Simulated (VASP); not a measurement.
**BP: dielectric tensor with r2SCAN**

Crystal: BP.

```xyz
2
Lattice="0.0000 2.3590 2.3590 2.3590 0.0000 2.3590 2.3590 2.3590 0.0000" Properties=species:S:1:pos:R:3 pbc="T T T"
B     0.0000    0.0000    0.0000
P     1.1795    1.1795    1.1795
```

This cell differs from its parent crystal: strain +4.0%.

| Property | Result |
| --- | --- |
| Program | VASP 6.6.1 |
| Task | dielectric tensor |
| Functional | r2SCAN |
| Potentials or basis | VASP PAW PBE potentials, release 64 (B, P) |
| Cutoff | 520 eV |
| k mesh | 8 × 8 × 8 |
| Occupations | gaussian, width 0.01 eV |
| Spin | no spin polarisation |
| Dipole correction | no |
| Further INCAR settings | ALGO = Normal; EDIFF = 1e-08 |

```yaml
Band_gap_on_the_k_mesh: 1.61 eV (least direct gap 3.49 eV)
Electronic_dielectric_tensor_diagonal: 8.75
Born_charges_mean_of_the_diagonal: B -0.06; P +0.06 e
```

Levels at points of the mesh, in eV from the valence-band top:
```csv
k point,band 1,band 2,band 3,band 4,band 5,band 6,band 7,band 8
"(0.00, 0.00, 0.00)",-15.22,0.00,0.00,0.00,3.49,3.49,3.49,6.21
"(0.50, 0.00, 0.00)",-12.16,-8.67,-1.71,-1.71,3.43,4.95,4.95,10.46
"(0.50, 0.50, 0.00)",-10.68,-8.52,-3.91,-3.91,1.75,2.01,11.94,11.94
```

Electronic dielectric tensor:
```
8.75 0.00 0.00
0.00 8.75 0.00
0.00 0.00 8.75
```

Born effective charge tensors (e):
atom 1, B
```
-0.06  0.00  0.00
 0.00 -0.06  0.00
 0.00  0.00 -0.06
```
atom 2, P
```
0.06 0.00 0.00
0.00 0.06 0.00
0.00 0.00 0.06
```

Dipole moments of the cell (e·Å, modulo the quantum; the electronic one includes what the last applied field induces): ionic 5.898, 5.898, 5.898; electronic 0.002, 0.002, 0.013

Wall time 23 min on 1 thread of Intel(R) Xeon(R) Platinum 8488C (Sapphire Rapids), on a shared host, peak memory 0.29 GiB.

Caveat: the cell differs from its parent crystal (strain +4.0%). A k mesh can miss the band edges.

Checking the settings:

The output of the VASP run above holds a warning:

```
One or more components of EFIELD_PEAD are too large for comfort. In
all probability, you are too near to the onset of Zener tunneling.
Possible SOLUTIONS:
) Choose a smaller electric field.
) Use a less dense grid of k-points.
```

The finite field is too strong for this gap and k mesh. Near the onset of Zener tunnelling the polarised state is no longer stable, and the response needn't be linear. A weaker field also needs a tight EDIFF, as the signal shrinks with it.

The run was repeated with this line in the INCAR, and nothing else changed:

```
EFIELD_PEAD = 0.002 0.002 0.002
```

The warning no longer appears.

|  | first run | second run |
| --- | --- | --- |
| electronic dielectric constant, mean of the diagonal | 8.75 | 8.73 |

Here the values hardly move, which could only be known by checking.

Both runs used VASP 6.6.1, the later one in a build with local bug fixes. The second took 9.9 min on one core of an Intel Xeon 6975P-C, on a shared host.

Launch command:

```sh
cat potpaw_PBE.64/B/POTCAR potpaw_PBE.64/P/POTCAR > POTCAR
mpirun -np 1 vasp_std > vasp.out
```
